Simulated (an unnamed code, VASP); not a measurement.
# PtSe2 in two plane-wave programs

Wanted: the spread between two codes on one cell, functional and k mesh. The cell is taken from a series of runs on this material, whose earlier steps may have relaxed, scaled, displaced or heated it; both programs get it as it stands.

Method: plane waves, with VASP 6.6.1 beside it; LDA, in the unnamed code.

### 1. Set-up

The cell holds 3 atoms: 1 Pt and 2 Se. Cell: a = 3.530 Å, b = 3.530 Å, c = 30.460 Å, α = 90.0°, β = 90.0°, γ = 120.0°. It derives from PtSe2. Vacuum lies along c.

### 2. The unnamed code: zone-centre phonons, LDA

The unnamed code runs on its PAW soft_1 files.

Second derivatives magnify differences that forces hide, and they need a tight electronic threshold.

Input file input.yaml:

```yaml
crystal:
  lattice:
    - [3.530137067, 0.0, 0.0]
    - [-1.7650685335, 3.0571883788, 0.0]
    - [0.0, 0.0, 30.46]
  atoms:
    - { symbol: Pt, position: [0.3333333333, 0.6666666667, 0.3282994091] }
    - { symbol: Se, position: [0.6666666667, 0.3333333333, 0.3767134983] }
    - { symbol: Se, position: [0.6666666667, 0.3333333333, 0.2798853198] }
  periodic: [true, true, false]
kpoints:
  mp_grid: { grid: [18, 18, 1] }
hamiltonian:
  xc: lda
  pseudopotentials: { kind: paw, paw: { folder: soft_1 }, xc_functional: pbe }
scf:
  occupations: { method: methfessel_paxton, width: 0.2 }
output:
  eigenvalues: true
phonons:
  method: dfpt
```

On the command line:

```sh
$ dft run input.yaml --threads 8 --pin off --max-ram 16384MiB --backend cpu --events-out ev --progress --plain --runs-dir out
```

Numbers of over 12 decimals in the logs are rounded to 6 here.

The program printed:

```text
Warning: crystal.symmetry: narrowed to the stabiliser of the run's FFT grids — unitary ops 12 → 6. A phonons.method: dfpt run fills in the rows of the dynamical matrix that it does not solve by its symmetry operations, which is exact only for operations that map its FFT grids onto themselves: filled in by any other, the frequencies could depend on the order in which like atoms are typed, or, by more than the grids' own error, on where the crystal sits among the grids' points. Excluded: 6 operations. The run can therefore solve more perturbations, solve them on more k-points, or both, and cost more. [rest of the remark cut]
Engine: dft, aarch64-unknown-linux-gnu
Pseudopotentials: kind: paw
Pseudopotential: Pt, paw, valence charge 18, recommended cutoff 420 eV (normal), soft_1/Pt.paw
Pseudopotential: Se, paw, valence charge 16, recommended cutoff 420 eV (normal), soft_1/Se.paw
Functional definition: SPW92
  exchange = slater_x
  correlation = pw_c
Crystal: 3 atoms, lattice volume = 328.733 Å³
Basis set: ecut = 420 eV, 6371 PW (Γ), exchange–correlation on 48×48×432 points (8 copies of the dense FFT grid, shifted against one another)
Bands: 30, of which v1, the nominal top of the filled ones, is band 25 counted from 1 (24 counted from 0)
Symmetry: 12 space group operations
k-points: 91 of 324 (irreducible under 2 space group operations, time reversal used)
Non-local potential: Pt, projectors of the file, l = 0: 3, l = 1: 2, l = 2: 2, l = 3: 1
Non-local potential: Se, projectors of the file, l = 0: 2, l = 1: 2, l = 2: 3, l = 3: 1
PAW form: soft (Blöchl's): semilocal exchange-correlation on the pseudo side does not see the compensation charge
PAW frozen core: Pt, regenerated for the run's functional, and the local potential with it (the file was generated under x = pbe(κ = 0.804, μ = 0.219515), c = pbe(β = 0.066725))
PAW frozen core: Se, regenerated for the run's functional, and the local potential with it (the file was generated under x = pbe(κ = 0.804, μ = 0.219515), c = pbe(β = 0.066725))
PAW one-centre angular grid: Pt, 590 points (default); XC on 64 Gauss nodes
PAW one-centre angular grid: Se, 590 points (default); XC on 64 Gauss nodes
Initial density: superposition of atomic densities (neutral atoms: chi_scale 0, normalization atom)
Initial wavefunctions: pseudopotential atomic-orbital guess
Functional: x = slater, c = lda
SCF iter   1: F=—  HF=-23013.073533 eV  |F-HF|=—  |Δ(HF+E_count)|=         —  Δρ=2.98e-2  dr2=3.09e0  ethr=3.10e-3  ⟨swp⟩=13.1  Hψ=16718  notcnv=0
preconditioner: auto → LDOS  [metal: Δε(μ)=0.073 eV  Ē_g=9.199 eV  σ=0.200 eV  W_gap=0.29  n_scr=18 (ndim 8)  ℏωp=9.6 eV  f_vac=0.778  D(μ)=2.35/eV (n_scr^D=10)  β→1.0]
SCF iter   2: F=—  HF=-23012.558645 eV  |F-HF|=—  |Δ(HF+E_count)|=   5.15e-1  S|Δr|=    0.00e0  Δρ=9.45e-3  dr2=3.64e-1  ethr=3.10e-3  ⟨swp⟩=3.0  Hψ=7168  notcnv=0  defer=7
SCF iter   3: F=—  HF=-23012.456154 eV  |F-HF|=—  |Δ(HF+E_count)|=   1.02e-1  S|Δr|=    0.00e0  Δρ=4.18e-3  dr2=7.83e-2  ethr=7.28e-4  ⟨swp⟩=3.1  Hψ=6627  notcnv=0  defer=7
SCF iter   4: F=—  HF=-23012.430384 eV  |F-HF|=—  |Δ(HF+E_count)|=   2.58e-2  S|Δr|=    0.00e0  Δρ=1.27e-3  dr2=6.59e-3  ethr=1.57e-4  ⟨swp⟩=4.1  Hψ=7536  notcnv=0  defer=2
SCF iter   5: F=—  HF=-23012.429101 eV  |F-HF|=—  |Δ(HF+E_count)|=   1.28e-3  S|Δr|=    0.00e0  Δρ=1.96e-4  dr2=1.62e-4  ethr=1.32e-5  ⟨swp⟩=2.7  Hψ=4754  notcnv=0  defer=2
SCF iter   6: F=—  HF=-23012.429119 eV  |F-HF|=—  |Δ(HF+E_count)|=   1.86e-5  S|Δr|=    0.00e0  Δρ=7.33e-5  dr2=2.57e-5  ethr=3.25e-7  ⟨swp⟩=3.3  Hψ=5683  notcnv=0  defer=2
SCF iter   7: F=—  HF=-23012.429125 eV  |F-HF|=—  |Δ(HF+E_count)|=   5.71e-6  S|Δr|=    0.00e0  Δρ=7.60e-6  dr2=2.83e-7  ethr=5.14e-8  ⟨swp⟩=3.0  Hψ=4773  notcnv=0  defer=2
SCF iter   8: F=—  HF=-23012.429224 eV  |F-HF|=—  |Δ(HF+E_count)|=   9.94e-5  S|Δr|=    0.00e0  Δρ=1.31e-6  dr2=1.44e-8  ethr=5.66e-10  ⟨swp⟩=3.8  Hψ=6421  notcnv=0  defer=2
SCF iter   9: F=—  HF=-23012.429224 eV  |F-HF|=—  |Δ(HF+E_count)|=   3.00e-8  S|Δr|=    0.00e0  Δρ=4.46e-7  dr2=9.94e-10  ethr=2.87e-11  ⟨swp⟩=3.3  Hψ=5997  notcnv=0  defer=2
SCF iter  10: F=—  HF=-23012.429224 eV  |F-HF|=—  |Δ(HF+E_count)|=   3.28e-9  S|Δr|=    0.00e0  Δρ=1.67e-7  dr2=9.08e-11  ethr=1.99e-12  ⟨swp⟩=3.3  Hψ=6027  notcnv=0  defer=2
SCF iter  11: F=—  HF=-23012.429224 eV  |F-HF|=—  |Δ(HF+E_count)|=   1.29e-9  S|Δr|=    0.00e0  Δρ=5.28e-8  dr2=1.05e-11  ethr=1.00e-12  ⟨swp⟩=15.8  Hψ=20651  notcnv=0
SCF iter  12: F=-23012.429224 eV  HF=-23012.429224 eV  |F-HF|=3.64e-11  |Δ(HF+E_count)|=  4.37e-11  S|Δr|=    0.00e0  Δρ=8.59e-9  dr2=4.66e-13  ethr=1.00e-12  ⟨swp⟩=8.0  Hψ=14374  notcnv=0
SCF 1 converged in 12 iterations: F = -23012.429224 eV  dr2 = 4.66e-13
  greatest PAW one-centre occupation: 1.000 electrons in one spin orbital (limit 2), on the Se atom at site 2 (counted from 0), in its partial waves of l = 2
DFPT response loops at Γ: preconditioner auto → none (partly filled bands, converged f_vac=0.779); β = 0.50; Broyden in place of MSR1
SCF converged after 12 iterations
Stability not checked: this state was not tested for a lower state beside it, because cold or Methfessel-Paxton smearing, or corrected tetrahedra, fill the levels in a way that the test cannot read (fill_not_monotonic; see scf.lower_state_search)
Free energy (F): -23012.429224 eV
Harris-Foulkes:  -23012.429224 eV  (|F-HF|=3.64e-11)
Internal energy: -23012.428205 eV  (E = F + TS)
E sigma→0 (E₀):  -23012.428969 eV
Entropy (-TS):   -0.001019 eV (-0.340 meV/atom)
Fermi energy:    -4.962521 eV
--- Per-component energies (eV) ---
  E_band       = -1867.322459
  E_kinetic    = 819.346760
  E_local      = -136010.382686  (includes V_loc(G=0)·N_el)
  E_nonlocal   = -487.436041
  E_hartree    = 67488.744934
  E_xc         = -399.569299
  E_vxc        = -450.958239  (∫ρ·V_xc dr)
  E_paw        = -13299.963093  (= ΣΔE_a)
  E_vpaw       = -715.382397  (= ΣTr[D̂ρ^β])
  E_aug_tail   = 0.000327  (compensation charges beyond the density's cutoff)
  E_ewald      = 58871.932265
  E_core_change = 4.898628  (= ΣΔE_core)
  E_smearing   = -0.001019  (= −TS)
  E_closure    = -0.000000  (closes the sum)
  Σ components = -23012.429224   (vs F -23012.429224, Δ=0.00e0)
--- Band table (eV; the first three rows and the last of 91) ---
  k-point 0: bands = [... 21 lower, -7.6484, -6.7579, -4.2479, -4.2479, -3.9839, -3.9839, -2.1824, -0.4585, ... 1 higher]
  k-point 1: bands = [... 21 lower, -7.6834, -6.7038, -4.4104, -4.2155, -4.1981, -4.0635, -1.9365 (-1.9365°), -0.3993, ... 1 higher]
  k-point 2: bands = [... 21 lower, -7.7913, -6.5778, -4.7836, -4.6344, -4.2852, -4.1259, -1.4232 (-1.4232°), -0.2399, ... 1 higher]
  k-point 90: bands = [... 21 lower, -8.4810, -7.8266, -7.3955, -5.8377, -4.6304, -3.6211, -0.7095, 1.1444, ... 1 higher]
  ° read free of the cell's end (the report's vacuum.weakly_bound_levels)
--- Phonons (Γ-DFPT): 6 representative perturbations + reference, on 91 of 324 k-points (Σ response iterations 29) ---
  ASR residual: 3.714e-5 → 0.000e0 eV/Å²; symmetrization residual: 1.283e-4 eV/Å²
  The last average, over the group as it would stand without the narrowing to the FFT grids, took up to 4.596e-6 eV/Å² of the zone centre's force constants
  ASR residual per site (eV/Å²): 9.52e-6 3.28e-5 3.71e-5
  Γ frequencies (cm⁻¹): 0.00 0.00 0.00 111.24 111.24 134.08 134.08 143.25 205.66
  non-analytic LO–TO correction: not included (Born effective charges unavailable; polar crystals: no LO–TO splitting at Γ)
```

Run time: 3.3 min. Hardware: 8 threads of Arm Neoverse N1, shared host; peak memory 2.8 GiB.

Reading the cycles: dr2 is the Hartree energy of the density residual (eV), the measure of convergence; HF is the Harris–Foulkes estimate of the energy, which meets the free energy F at convergence.

(Part 1 of 2 ends here.)

[Lines on the potential files, build, host, timing and source positions are cut from VASP's logs without a mark.]

[Logs are printed without paths, hosts, clocks, repeated set-up lines and the standing remarks that a program may print on its own settings, such as how far it seeks lower states.]

[Hosts, paths, dates, database ids (printed as entryN), source tags and the programs' standing remarks are cut or masked in the printed files.]

[VASP runs that did not converge can be left out without a line of their own.]
